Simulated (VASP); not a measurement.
Runs of VASP 6.6.1 on MgO. It takes space group P6_3/mmc (No. 194, hexagonal). The conventional cell has a = 3.484 Å, b = 3.484 Å, c = 4.185 Å, α = 90.00°, β = 90.00°, γ = 120.00°. Mg (site symmetry -6m2) has 5 O at 2.01 to 2.09 Å within 2.7 Å. O (site symmetry -6m2) has 5 Mg at 2.01 to 2.09 Å within 2.7 Å. 

| level | potentials or basis | cutoff (eV) | smearing | second run | gap on the mesh (eV) | pressure (GPa) |
| --- | --- | --- | --- | --- | --- | --- |
| LDA | VASP PAW LDA potentials, release 64 (Mg_sv, O) | 600 | gaussian 0.01 eV | valence_matched | 3.34 | (b) |
| LDA | VASP PAW LDA potentials, release 64 (Mg, O) | 520 | gaussian 0.01 eV | - | (a) | -5.8 |
| PBE | VASP PAW PBE potentials, release 64 (Mg, O) | 520 | methfessel-paxton 0.05 eV | - | 3.43 | 4.0 |
| PBE | VASP PAW PBE potentials, release 64 (Mg, O) | 520 | gaussian 0.01 eV | - | 3.43 | 4.0 |
| PBE | VASP PAW PBE potentials, release 64 (Mg_sv, O) | 600 | fermi-dirac 0.5 eV | valence_matched | 3.45 | 4.6 |

Alike in all rows: task single point; no spin polarisation; cell as given; k mesh 6 × 6 × 4.

**Question.** Fill in the values left out.

**Answer.** (a) 3.33; (b) -3.8.

Caveats: the cutoff is under 1.25 times the usual one of these potentials, so pressure, stress and relaxed cells hold a basis-set (Pulay) error (some runs).

The runs don't all hold the same shells in valence.

Refining the calculation:

There is a fault in the input of some of the VASP runs behind these results. With these potentials the plane-wave cutoff is too low for an accurate stress. An incomplete basis shows most in the stress, where it acts as a false pressure (Pulay stress), and so also in a relaxed cell. The usual choice for stresses is about 1.3 times the largest ENMAX.

The runs in the next table were repeated with the change shown and all else as before. No other runs are compared here.

| run | change | quantity | first run | second run |
| --- | --- | --- | --- | --- |
| MgO, LDA, 6×6×4 mesh, Mg_sv | ENCUT 600 → 650 | pressure (GPa) | -3.79 | -4.11 |
| MgO, PBE, 6×6×4 mesh, Mg_sv | ENCUT 600 → 650 | pressure (GPa) | 4.58 | 4.30 |

As far as this setting goes, the second runs' values are the better ones. The other settings and the input cells are as before, and weren't tested. What the text above works out from the first values needs another look.

All runs used VASP 6.6.1, the later ones in a build with local bug fixes that don't change this comparison. The second runs took 12 s to 13 s each on one core of an Intel Xeon, on a shared host.

The runs were launched with `mpirun -np 1 vasp_std > vasp.out`.
